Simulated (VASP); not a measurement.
# GW on GaAs, part 2 of 3

Aim: the quasiparticle gap of GaAs, and what it costs to get it. The cell is of the zinc-blende type, one of the forms listed for this formula. The start is a cell from a database of measured crystal structures.

VASP 6.6.1, plane waves and PAW; the level of theory is named at each step.

So far, gap on the k-mesh (eV): step 2 (ground state) 0.393.

### Step 4. G0W0, SOC yes, bands in the sums 272

This step: G0W0 on PBE, spin-orbit coupling; plane waves and PAW (Ga_d_GW, As_GW) (VASP 6.6.1).

One pass of GW corrects the levels to first order, with G and W from the starting orbitals.

Input file INCAR:

```
SYSTEM = GaAs
PREC = Accurate
ENCUT = 430
ISMEAR = 0
SIGMA = 0.01
LREAL = .FALSE.
GGA = PE
LNONCOLLINEAR = .TRUE.
MAGMOM = 0 0 0 0 0 0
NBANDS = 272
GGA_COMPAT = .FALSE.
LASPH = .TRUE.
LSORBIT = .TRUE.
ALGO = EVGW0
NELMGW = 1
ENCUTGW = 120
NOMEGA = 48
PRECFOCK = Fast
NBANDSGW = 40
LWAVE = .FALSE.
LCHARG = .FALSE.
```

Input file POSCAR:

```
GaAs
1.0
    0.0000000000      2.8268500000      2.8268500000
    2.8268500000      0.0000000000      2.8268500000
    2.8268500000      2.8268500000      0.0000000000
Ga As
1 1
Direct
    0.0000000000      0.0000000000      0.0000000000
    0.2500000000      0.2500000000      0.2500000000
```

Input file KPOINTS:

```
Automatic mesh
0
Gamma
4 4 4
0 0 0
```

Potentials, in the order of the species: Ga_d_GW and As_GW (PBE family, release 64).

Started as:

```bash
mpirun -np 8 vasp_ncl
```

The program printed:

```text
[banner, memory and clock lines left out]
running    8 mpi-ranks, on    1 nodes
 distrk:  each k-point on    8 cores,    1 groups
 distr:  one band on    1 cores,    8 groups

 POSCAR found type information on POSCAR GaAs
 POSCAR found :  2 types and       2 ions
 [... a notice as in an earlier step ...]

|                                                                             |
|           W    W    AA    RRRRR   N    N  II  N    N   GGGG   !!!           |
|           W    W   A  A   R    R  NN   N  II  NN   N  G    G  !!!           |
|           W    W  A    A  R    R  N N  N  II  N N  N  G       !!!           |
|           W WW W  AAAAAA  RRRRR   N  N N  II  N  N N  G  GGG   !            |
|           WW  WW  A    A  R   R   N   NN  II  N   NN  G    G                |
|           W    W  A    A  R    R  N    N  II  N    N   GGGG   !!!           |
|                                                                             |
|     The default for ENCUTGWSOFT is different in this version of VASP.       |
|     please manually set ENCUTGWSOFT =120 in the INCAR file.                 |
|                                                                             |

 LDA part: xc-table for (Slater+PW92), standard interpolation
 found WAVECAR, reading the header
 POSCAR, INCAR and KPOINTS ok, starting setup
 FFT: planning ... GRIDC
 FFT: planning ... GRID_SOFT
 FFT: planning ... GRID
 reading WAVECAR
 the WAVECAR file was read successfully
 initial charge from wavefunction
 available memory per node:     95.78 GB, setting MAXMEM to     98081

 The Fermi energy was updated, please check that it is located mid-gap
 values below the HOMO (VB) or above the LUMO (CB) will cause erroneous energies
 E-fermi :   4.2009

 calculate exact exchange contribution
 the WAVEDER file was read successfully
|                                                                             |
|           W    W    AA    RRRRR   N    N  II  N    N   GGGG   !!!           |
|           W    W   A  A   R    R  NN   N  II  NN   N  G    G  !!!           |
|           W    W  A    A  R    R  N N  N  II  N N  N  G       !!!           |
|           W WW W  AAAAAA  RRRRR   N  N N  II  N  N N  G  GGG   !            |
|           WW  WW  A    A  R   R   N   NN  II  N   NN  G    G                |
|           W    W  A    A  R    R  N    N  II  N    N   GGGG   !!!           |
|                                                                             |
|     Automatic setting of frequency mesh for GW failed. Frequency mesh       |
|     properly not suitable for determining QP energies. Consider             |
|     increasing number of kpoints.                                           |
|                                                                             |

energies w=
    0.000    0.000    0.281    0.000    0.562    0.000    0.839    0.000
    1.114    0.000    1.385    0.000    1.651    0.000    1.912    0.000
    2.168    0.000    2.419    0.000    2.666    0.000    2.909    0.000
    3.149    0.000    3.385    0.000    3.620    0.000    3.854    0.000
    4.087    0.000    4.322    0.000    4.558    0.000    4.797    0.000
    5.041    0.000    5.291    0.000    5.548    0.000    5.814    0.000
    6.092    0.000    6.383    0.000    6.689    0.000    7.016    0.000
    7.366    0.000    7.744    0.000    8.155    0.000    8.607    0.000
    9.108    0.000    9.669    0.000   10.307    0.000   11.038    0.000
   11.889    0.000   12.896    0.000   14.109    0.000   15.602    0.000
   17.487    0.000   19.943    0.000   23.274    0.000   28.046    0.000
   35.430    0.000   48.338    0.000   76.523    0.000  185.405    0.000
 responsefunction array rank=     144
 LDA part: xc-table for (Slater+PW92), standard interpolation

 min. memory requirement per mpi rank    192.5 MB, per node   1539.8 MB

 allocating   6 responsefunctions rank=   144
 shmem allocating  48 responsefunctions rank=   144
 response function shared by NCSHMEM nodes    1
 Doing            6  frequencies on each core in blocks of           48
NQ=   1    0.0000    0.0000    0.0000,
|.........|.........|.........|.........|.........|.........|.........|.........
 performed        802000 updates of chi_q(r,r)
[... 9 lines left out ...]
NQ=   4    0.5000    0.0000    0.0000,
|.........|.........|.........|.........|.........|.........|.........|.........
 performed       4906000 updates of chi_q(r,r)
 total number of BLAS operations        746.06 Gflops
NQ=   5    0.2500    0.2500    0.0000,
|.........|.........|.........|.........|.........|.........|.........|.........
 performed       6448000 updates of chi_q(r,r)
 total number of BLAS operations        964.36 Gflops
NQ=   6    0.5000    0.2500    0.0000,
|.........|.........|.........|.........|.........|.........|.........|.........
 performed       8295000 updates of chi_q(r,r)
 total number of BLAS operations       1221.86 Gflops
NQ=   7    0.5000   -0.2500    0.0000,
|.........|.........|.........|.........|.........|.........|.........|.........
 performed      10142000 updates of chi_q(r,r)
 total number of BLAS operations       1479.36 Gflops
NQ=   8   -0.2500    0.2500    0.0000,
|.........|.........|.........|.........|.........|.........|.........|.........
 performed      11989000 updates of chi_q(r,r)
 total number of BLAS operations       1760.80 Gflops
NQ=   9    0.5000    0.5000    0.0000,
|.........|.........|.........|.........|.........|.........|.........|.........
 performed      13183000 updates of chi_q(r,r)
 total number of BLAS operations       1912.51 Gflops
NQ=  10   -0.2500    0.5000    0.2500,
|.........|.........|.........|.........|.........|.........|.........|.........
 performed      14638000 updates of chi_q(r,r)
 total number of BLAS operations       2153.98 Gflops
 resolving degeneracies of screened two electron integrals

 calculate QP shifts <psi_nk| G(iteration)W_0 |psi_nk>: iteration 1
 entering main loop
```

Wall time 4.4 min (8 MPI ranks of AMD EPYC 7R43, shared host); peak memory 1.7 GiB; 35 min of CPU time.

OUTCAR, selected parts (step 4):

```text
The static configuration has the point symmetry T_d .

 Found     10 irreducible k-points:

   k-points           NKPTS =     10   k-points in BZ     NKDIM =     64   number of bands    NBANDS=    272

   NELECT =      18.0000    total number of electrons

 E-fermi :   4.2009

 QP shifts <psi_nk| G(iteration)W_0 |psi_nk>: iteration 1
 for sc-GW calculations column KS-energies equals QP-energies in previous step
 and V_xc(KS)=  KS-energies - (<T + V_ion + V_H > + <T+V_H+V_ion>^1  + <V_x>^1)
 k-point   1 :       0.0000    0.0000    0.0000
  band No.  KS-energies  QP-energies   sigma(KS)   V_xc(KS)     V^pw_x(r,r')   Z            occupation Imag(sigma)
    ...
     15       4.0044       3.5544     -12.4202     -11.8282     -13.6105       0.7601       1.0000       0.0965
     16       4.0044       3.5544     -12.4202     -11.8282     -13.6105       0.7601       1.0000       0.0965
     17       4.0044       3.5544     -12.4202     -11.8282     -13.6105       0.7601       1.0000       0.0965
     18       4.0044       3.5544     -12.4202     -11.8282     -13.6105       0.7601       1.0000       0.0965
     19       4.3973       4.8541     -10.8891     -11.4846      -7.0858       0.7670       0.0000      -0.0444
     20       4.3973       4.8541     -10.8891     -11.4846      -7.0858       0.7670       0.0000      -0.0444
     21       7.4665       7.5033     -10.0013     -10.0496      -5.6251       0.7607       0.0000      -0.0790
     22       7.4665       7.5033     -10.0013     -10.0496      -5.6251       0.7607       0.0000      -0.0790
    ...

 k-point   2 :       0.2500    0.0000    0.0000
  band No.  KS-energies  QP-energies   sigma(KS)   V_xc(KS)     V^pw_x(r,r')   Z            occupation Imag(sigma)
    ...
     15       3.1078       2.6307     -12.1831     -11.5510     -13.5932       0.7548       1.0000       0.1011
     16       3.1078       2.6307     -12.1831     -11.5510     -13.5932       0.7548       1.0000       0.1011
     17       3.3115       2.8282     -12.1301     -11.4909     -13.4349       0.7561       1.0000       0.0972
     18       3.3149       2.8313     -12.1347     -11.4953     -13.4396       0.7564       1.0000       0.0972
     19       5.3229       5.5356     -10.2511     -10.5288      -6.3134       0.7659       0.0000      -0.0564
     20       5.3229       5.5356     -10.2511     -10.5288      -6.3134       0.7659       0.0000      -0.0564
     21       8.3989       8.4440     -10.0587     -10.1183      -5.4650       0.7565       0.0000      -0.0967
     22       8.3989       8.4440     -10.0587     -10.1183      -5.4650       0.7565       0.0000      -0.0967
    ...

 k-point   3 :      -0.2500    0.0000    0.0000
  band No.  KS-energies  QP-energies   sigma(KS)   V_xc(KS)     V^pw_x(r,r')   Z            occupation Imag(sigma)
    ...
     15       3.1078       2.6308     -12.1831     -11.5510     -13.5932       0.7547       1.0000       0.1011
     16       3.1078       2.6308     -12.1831     -11.5510     -13.5932       0.7547       1.0000       0.1011
     17       3.3115       2.8282     -12.1301     -11.4909     -13.4349       0.7562       1.0000       0.0972
     18       3.3149       2.8314     -12.1347     -11.4953     -13.4396       0.7563       1.0000       0.0972
     19       5.3229       5.5356     -10.2511     -10.5288      -6.3134       0.7659       0.0000      -0.0564
     20       5.3229       5.5356     -10.2511     -10.5288      -6.3134       0.7659       0.0000      -0.0564
     21       8.3989       8.4440     -10.0587     -10.1183      -5.4650       0.7564       0.0000      -0.0967
     22       8.3989       8.4440     -10.0587     -10.1183      -5.4650       0.7564       0.0000      -0.0967
    ...

[... 8 parts as in an earlier step ...]

[... 5 further parts left out ...]
```

Numbers from this step:

| Item | Value |
| --- | --- |
| quasiparticle gap on the mesh | 1.300 eV |
| smallest direct quasiparticle gap on the mesh | 1.300 eV |
| gap of the starting orbitals on the mesh | 0.3929 eV |

GW takes the gap from 0.393 to 1.300 eV. The value holds for 272 bands, ENCUTGW = 120 eV and this mesh, and isn't shown to be converged in them. VASP warns that the automatic setting of its frequency mesh failed and advises more k points, so the value is in doubt.

### Step 5. Another starting point

This step: PBE; plane waves and PAW (Ga_d_GW, As_GW) (VASP 6.6.1).

To see what spin-orbit coupling does, the chain is made again without it, in the collinear program, without LASPH and GGA_COMPAT = .FALSE. where the first chain set them, and with about half as many bands, since a spinor band holds one electron. A small SIGMA keeps every occupation at zero or full.

Input file INCAR:

```
SYSTEM = GaAs
PREC = Accurate
ENCUT = 430
EDIFF = 1E-08
NELM = 100
ISMEAR = 0
SIGMA = 0.01
LREAL = .FALSE.
ALGO = Normal
GGA = PE
NBANDS = 15
LORBIT = 11
LWAVE = .TRUE.
LCHARG = .FALSE.
KPAR = 8
```

POSCAR is that of step 4.

KPOINTS is that of step 4.

Started as:

```bash
mpirun -np 8 vasp_std
```

The program printed:

```text
[banner, memory and clock lines left out]
running    8 mpi-ranks, on    1 nodes
 distrk:  each k-point on    1 cores,    8 groups
 distr:  one band on    1 cores,    1 groups

 POSCAR found type information on POSCAR GaAs
 POSCAR found :  2 types and       2 ions
 [... a notice as in an earlier step ...]

 LDA part: xc-table for (Slater+PW92), standard interpolation
 POSCAR, INCAR and KPOINTS ok, starting setup
 FFT: planning ... GRIDC
 FFT: planning ... GRID_SOFT
 FFT: planning ... GRID
 WAVECAR not read
 entering main loop
       N       E                     dE             d eps       ncg     rms          rms(c)
DAV:   1     0.109272797062E+03    0.10927E+03   -0.96964E+03   264   0.128E+03
DAV:   2    -0.174648224292E+01   -0.11102E+03   -0.10751E+03   254   0.291E+02
DAV:   3    -0.806196051123E+01   -0.63155E+01   -0.62769E+01   324   0.681E+01
DAV:   4    -0.825532315734E+01   -0.19336E+00   -0.19333E+00   317   0.134E+01
DAV:   5    -0.825731194798E+01   -0.19888E-02   -0.19888E-02   346   0.106E+00    0.424E+00
DAV:   6    -0.808435041180E+01    0.17296E+00   -0.29810E-01   381   0.117E+01    0.245E+00
DAV:   7    -0.805930565648E+01    0.25045E-01   -0.79050E-02   317   0.235E+00    0.792E-01
DAV:   8    -0.806094389948E+01   -0.16382E-02   -0.78781E-03   277   0.578E-01    0.126E-01
DAV:   9    -0.806143809332E+01   -0.49419E-03   -0.11153E-03   304   0.306E-01    0.490E-02
DAV:  10    -0.806160892918E+01   -0.17084E-03   -0.19163E-04   268   0.115E-01    0.903E-03
DAV:  11    -0.806162799504E+01   -0.19066E-04   -0.26961E-05   324   0.530E-02    0.338E-03
DAV:  12    -0.806162833548E+01   -0.34044E-06   -0.15416E-06   300   0.101E-02    0.961E-04
DAV:  13    -0.806162824835E+01    0.87121E-07   -0.99717E-08   378   0.384E-03    0.128E-04
DAV:  14    -0.806162825469E+01   -0.63319E-08   -0.67219E-09   211   0.675E-04
   1 F= -.80616283E+01 E0= -.80616283E+01  d E =-.726534E-16
 writing wavefunctions
```

The job ended after 4.8 s (8 MPI ranks; peak memory 1.1 GiB; 33 s of CPU time).

OUTCAR, selected parts (step 5):

```text
   k-points           NKPTS =      8   k-points in BZ     NKDIM =      8   number of bands    NBANDS=     15

   NELECT =      18.0000    total number of electrons

 E-fermi :   3.9510

 k-point     1 :       0.0000    0.0000    0.0000
  band No.  band energies     occupation
    ...
      5     -10.8875      2.00000
      6      -8.8339      2.00000
      7       3.8972      2.00000
      8       3.8972      2.00000
      9       3.8972      2.00000
     10       4.3943      0.00000
     11       7.5878      0.00000
     12       7.5878      0.00000
     13       7.5878      0.00000
     14      11.4783      0.00000
    ...

  Total        1.0227463      1.0227463      1.0227463     -0.0000000     -0.0000000      0.0000000
  in kB       36.2693872     36.2693872     36.2693872     -0.0000000     -0.0000000      0.0000000
  external PRESSURE =      36.2693872 kB  Pullay stress =       0.0000000 kB

 POSITION                                       TOTAL-FORCE (eV/Angst)
 -----------------------------------------------------------------------------------
      0.00000      0.00000      0.00000        -0.000000     -0.000000     -0.000000
      1.41342      1.41342      1.41342         0.000000      0.000000      0.000000
 -----------------------------------------------------------------------------------
    total drift:                                0.000016      0.000016      0.000016

  FREE ENERGIE OF THE ION-ELECTRON SYSTEM (eV)
  ---------------------------------------------------
  free  energy   TOTEN  =        -8.0616282547 eV

  energy  without entropy=       -8.0616282547  energy(sigma->0) =       -8.06162825

[... 6 parts as in an earlier step ...]

[... 10 further parts left out ...]
```

Numbers from this step:

| Property | Result |
| --- | --- |
| free energy (TOTEN) | -8.062 eV |
| Fermi energy | 3.951 eV |
| pressure | 3.627 GPa |
| gap on the k-mesh | 0.4971 eV |
| least direct gap on the k-mesh | 0.4971 eV |

The run ends at a pressure of 3.63 GPa.

### Step 6. Empty bands, SOC no, program vasp std

The empty bands are made again, for the run that follows.

Input file INCAR:

```
SYSTEM = GaAs
PREC = Accurate
ENCUT = 430
ISMEAR = 0
SIGMA = 0.01
LREAL = .FALSE.
GGA = PE
NBANDS = 136
ALGO = Exact
NELM = 1
LWAVE = .TRUE.
LCHARG = .FALSE.
LOPTICS = .TRUE.
NEDOS = 1000
CSHIFT = 0.1
```

POSCAR is that of step 5.

KPOINTS is that of step 5.

Started as:

```bash
mpirun -np 8 vasp_std
```

The program printed:

```text
[banner, memory and clock lines left out]
running    8 mpi-ranks, on    1 nodes
[...]
[... a notice as in an earlier step ...]

 LDA part: xc-table for (Slater+PW92), standard interpolation
 found WAVECAR, reading the header
  number of bands has changed, file:    15 present:   136
  trying to continue reading WAVECAR, but it might fail
 POSCAR, INCAR and KPOINTS ok, starting setup
[...]
reading WAVECAR
 random initialization beyond band           15
 the WAVECAR file was read successfully
 initial charge from wavefunction
 entering main loop
       N       E                     dE             d eps       ncg     rms          rms(c)
DIA:   1    -0.806162825772E+01   -0.80616E+01    0.00000E+00     0   0.000E+00
   1 F= -.80616283E+01 E0= -.80616283E+01  d E =-.326534E-19
 writing wavefunctions
 optical routines
 imaginary and real dielectric function
 recalculating local potential from charge density
 direction            1
 direction            2
 direction            3
```

Run time: 9.2 s. Hardware: 8 MPI ranks; peak memory 0.88 GiB.

Parts of OUTCAR (step 6):

```text
  Total        1.0240092      1.0240092      1.0240092      0.0000000      0.0000000      0.0000000
  in kB       36.3141724     36.3141724     36.3141724      0.0000000      0.0000000      0.0000000
  external PRESSURE =      36.3141724 kB  Pullay stress =       0.0000000 kB

 POSITION                                       TOTAL-FORCE (eV/Angst)
 -----------------------------------------------------------------------------------
      0.00000      0.00000      0.00000         0.000000      0.000000      0.000000
      1.41342      1.41342      1.41342        -0.000000     -0.000000     -0.000000
 -----------------------------------------------------------------------------------
    total drift:                                0.000016      0.000016      0.000016

  FREE ENERGIE OF THE ION-ELECTRON SYSTEM (eV)
  ---------------------------------------------------
  free  energy   TOTEN  =        -8.0616282577 eV

  energy  without entropy=       -8.0616282577  energy(sigma->0) =       -8.06162826

[... 1 part as in an earlier step ...]

[... 2 further parts left out ...]
[key lines of the parts left out:]
E-fermi :   3.9578
```

WAVECAR now holds 136 bands for 18 electrons.

### Rerun on a finer frequency grid

The log of the run of step 4 holds a warning that should have been acted on:

```text
 -----------------------------------------------------------------------------
|                                                                             |
|           W    W    AA    RRRRR   N    N  II  N    N   GGGG   !!!           |
|           W    W   A  A   R    R  NN   N  II  NN   N  G    G  !!!           |
|           W    W  A    A  R    R  N N  N  II  N N  N  G       !!!           |
|           W WW W  AAAAAA  RRRRR   N  N N  II  N  N N  G  GGG   !            |
|           WW  WW  A    A  R   R   N   NN  II  N   NN  G    G                |
|           W    W  A    A  R    R  N    N  II  N    N   GGGG   !!!           |
|                                                                             |
|     Automatic setting of frequency mesh for GW failed. Frequency mesh       |
|     properly not suitable for determining QP energies. Consider             |
|     increasing number of kpoints.                                           |
|                                                                             |
 -----------------------------------------------------------------------------
```

The input set NOMEGA = 48 and nothing else about the grid, which reaches 185 eV with a spacing of 0.64 eV near 10 eV. Its first step, 0.28 eV, is too large beside a starting gap of 0.39 eV. The warning suggests more k points, but the grid itself can be refined on the same mesh. Unless CSHIFT is set, fewer frequencies also mean a wider broadening of the response, and a wide broadening shifts the quasiparticle levels.

The rerun takes more frequencies, sets the end of the grid's dense part (OMEGAMAX), and fixes CSHIFT so that grid and broadening can be tested one at a time. After a fresh ground state and empty bands, the GW step runs with these changes:

```diff
-NOMEGA = 48
+NOMEGA = 384
+MAXMEM = 1400
+OMEGAMAX = 30
+CSHIFT = 0.2
```

MAXMEM only caps each rank's memory. Started by `mpirun -np 8 vasp_ncl`, it gives these band edges in OUTCAR:

```text
 k-point   1 :       0.0000    0.0000    0.0000
  band No.  KS-energies  QP-energies   sigma(KS)   V_xc(KS)     V^pw_x(r,r')   Z            occupation Imag(sigma)
    ...
     18       4.0044       3.5845     -12.3819     -11.8276     -13.6105       0.7576       1.0000       0.0250
     19       4.3973       4.8547     -10.8846     -11.4846      -7.0858       0.7621       0.0000      -0.0505
```

One finer run alone wouldn't show convergence, so it is part of a series:

| run | NOMEGA | OMEGAMAX (eV) | CSHIFT (eV) | spacing near 10 eV (eV) | grid warning | gap (eV) | wall time |
| --- | --- | --- | --- | --- | --- | --- | --- |
| first run | 48 | default | default | 0.64 | yes | 1.300 | 4.4 min |
| the same again | 48 | default | default | 0.64 | yes | 1.300 | 2.3 min |
| test | 192 | 30 | 0.4 | 0.14 | no | 1.302 | 2.4 min |
| test | 192 | 30 | 0.2 | 0.14 | no | 1.275 | 2.4 min |
| rerun | 384 | 30 | 0.2 | 0.15 | no | 1.270 | 2.5 min |
| test | 384 | 30 | 0.1 | 0.15 | no | 1.261 | 2.5 min |

Doubling the grid from 192 to 384 points moves the gap by 5 meV, and the warning is gone. By the logs the larger grid is no finer near 10 eV, so it doesn't test the spacing there. Halving the broadening from 0.4 to 0.2 eV moves it by 27 meV, and halving it again by 9 meV. Apart from that spacing, the frequency integration is now good to about 0.03 eV. The first run was on 8 MPI ranks of AMD EPYC 7R43 (Zen 3), shared host. The new runs used another build of VASP 6.6.1, on 8 MPI ranks of AMD EPYC (Zen 5) in a virtual machine, shared host.

The gap goes from 1.300 to 1.270 eV. So the coarse grid happened to matter little here, which only the rerun could show. Convergence in the bands, the response cutoff and the k mesh is a separate matter, which this test doesn't settle.

(Continued in part 3 of 3.)

[Lines on the potential files, build, host, timing and source positions are cut from VASP's logs without a mark.]

[Logs are printed without paths, hosts, clocks, repeated set-up lines and the standing remarks that a program may print on its own settings, such as how far it seeks lower states.]

[Hosts, paths, dates, database ids (printed as entryN), source tags and the programs' standing remarks are cut or masked in the printed files.]

[Pressures printed for these runs are not shown converged in the cutoff: they can be off by several GPa and have the wrong sign.]

[In band tables of VASP the shares of atoms and orbitals are scaled to a sum of 1 inside the atoms' spheres.]
